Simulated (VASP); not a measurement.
MgCdO:

```xyz
3
Lattice="3.7791 0.0000 0.0000 -1.8896 3.2728 0.0000 0.0000 0.0000 3.7005" Properties=species:S:1:pos:R:3 pbc="T T T"
Mg    0.0000    0.0000    1.8502
Cd    0.0000    2.1819    0.0000
O     1.8896    1.0909    0.0000
```

* Program: VASP 6.6.1
* Task: relaxation of cell and atoms
* Functional: PBE
* Potentials or basis: VASP PAW PBE potentials, release 64 (Mg_sv, Cd_sv_GW, O)
* Cutoff: 600 eV
* k mesh: 6 × 6 × 6
* Occupations: gaussian, width 0.1 eV
* Spin: no spin polarisation

At the start: pressure 10.1 GPa; volume 15.26 Å³/atom.

Where does the relaxation end?

Over 3 steps the energy falls by 47.9 meV/atom and the volume is 16.77 Å³/atom (+9.9 %); space group P-6m2 (No. 187, to 0.05 Å).

Step by step:
```csv
step,energy change (eV),largest force (eV/Å),pressure (GPa),volume (Å³)
1,0.0000,0.0000,10.13,45.77
2,-0.1191,0.0000,-3.29,52.45
3,-0.1436,0.0000,0.07,50.31
```

Final structure:
```
CELL_PARAMETERS angstrom
3.92494 0.00000 0.00000
-1.96247 3.39910 0.00000
0.00000 0.00000 3.77135
ATOMIC_POSITIONS crystal
Mg 0.00000 0.00000 0.50000
Cd 0.33333 0.66667 0.00000
O 0.66667 0.33333 0.00000
```

Caveat: the cutoff is under 1.25 times the usual one of these potentials, so pressure, stress and relaxed cells hold a basis-set (Pulay) error.

Checking the settings:

There is a fault in the input of the VASP run above. ENCUT = 600 eV leaves little margin over the default cutoff (ENMAX) of the Mg_sv potential. An incomplete basis shows most in the stress, where it acts as a false pressure (Pulay stress), and so also in a relaxed cell. The usual choice for stresses is about 1.3 times the largest ENMAX.

So the calculation was run again with this line in the INCAR, and nothing else changed:

```
ENCUT = 650
```

|  | first run | second run |
| --- | --- | --- |
| relaxed volume per atom (Å³) | 16.77 | 16.89 |
| relaxed length of the first cell vector (Å) | 3.925 | 3.936 |
| relaxed length of the third cell vector (Å) | 3.771 | 3.778 |

With the change the relaxed volume per atom grows by 0.12 Å³ (0.7 %). As far as this setting goes, the second run's values are the better ones. But the second run ends far from its input cell, whose plane waves it kept, so it should be relaxed again from there. The other settings and the input cell are as before, and weren't tested.

Both runs used VASP 6.6.1, the later one in a build with local bug fixes that don't change this comparison. The second took 93 s on one core of an Intel Xeon 6975P-C, on a shared host.

The calculation was launched with:

```sh
cat potpaw_PBE.64/Mg_sv/POTCAR potpaw_PBE.64/Cd_sv_GW/POTCAR potpaw_PBE.64/O/POTCAR > POTCAR
mpirun -np 1 vasp_std > vasp.out
```
